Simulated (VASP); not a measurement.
NdZrS2:

```
CELL_PARAMETERS angstrom
4.09896 0.00000 0.00000
0.00000 4.09896 0.00000
0.00000 0.00000 5.57537
ATOMIC_POSITIONS crystal
Nd 0.00000 0.00000 0.00000
Zr 0.50000 0.50000 0.50000
S 0.00000 0.00000 0.50000
S 0.50000 0.50000 0.00000
```

The cell was generated, and may not be a known phase.

- Program: VASP 6.6.1
- Task: relaxation of cell and atoms
- Functional: PBE
- Potentials or basis: VASP PAW PBE potentials, release 64 (Nd_3, Zr_sv, S), 4f in core
- Cutoff: 500 eV
- k mesh: 5 × 5 × 4
- Occupations: gaussian, width 0.2 eV
- Spin: no spin polarisation

At the start: pressure -8.7 GPa; volume 23.42 Å³/atom.

**Question.** How do energy, volume and symmetry change on relaxing?

**Answer.** Over 6 steps the energy falls by 83.6 meV/atom and the volume is 20.86 Å³/atom (-10.9 %); space group P4/mmm (No. 123, to 0.1 Å) before and after.

Step by step:
```tsv
step	energy change (eV)	largest force (eV/Å)	pressure (GPa)	volume (Å³)
1	0.0000	0.0000	-8.73	93.67
2	-0.1606	0.0000	9.54	77.40
3	-0.3287	0.0000	0.23	83.54
4	-0.3287	0.0000	0.47	83.34
5	-0.3329	0.0000	0.19	83.52
6	-0.3344	0.0000	0.27	83.46
```

Final structure:
```
Nd Zr S
1.0
     3.90365    0.00000    0.00000
     0.00000    3.90365    0.00000
     0.00000    0.00000    5.47675
Nd Zr S
1 1 2
Direct
  0.00000 0.00000 0.00000
  0.50000 0.50000 0.50000
  0.00000 0.00000 0.50000
  0.50000 0.50000 0.00000
```

Caveat: the highest band isn't always empty, so the run may have too few bands; the run has no spin polarisation.

The PBE cell relaxation behind this (4 atoms in its input) needed 1.8 min (wall time) on one MPI rank of Intel Xeon Platinum 8559C (Emerald Rapids). Command: `mpirun -np 1 vasp_std > vasp.out`. The host was shared with other jobs, which can slow a run.

Refining the calculation:

The output of the VASP run above holds a warning:

```
Your highest band is occupied at some k-points! Unless you are
performing a calculation for an insulator or semiconductor, without
unoccupied bands, you have included TOO FEW BANDS!! Please increase
the parameter NBANDS in file INCAR to ensure that the highest band
is unoccupied at all k-points. It is always recommended to include
a few unoccupied bands to accelerate the convergence of
molecular-dynamics runs (even for insulators or semiconductors),
since the presence of unoccupied bands improves wavefunction
prediction and helps to suppress 'band-crossings'.
```

With 21 bands the highest one wasn't always empty. A run without an empty band can't tell whether further states should be occupied, and if they should, its results are off.

So the calculation was run again with this line in the INCAR, all else as before:

```
NBANDS = 30
```

The warning no longer appears.

|  | first run | second run |
| --- | --- | --- |
| relaxed volume per atom (Å³) | 20.86 | 20.85 |
| relaxed length of the first cell vector (Å) | 3.904 | 3.903 |
| relaxed length of the third cell vector (Å) | 5.477 | 5.476 |

Here the values hardly move, which could only be known by checking.

Both runs used VASP 6.6.1, the later one in a build with local bug fixes. The second took 91 s on one core of an Intel Xeon 6975P-C, on a shared host.
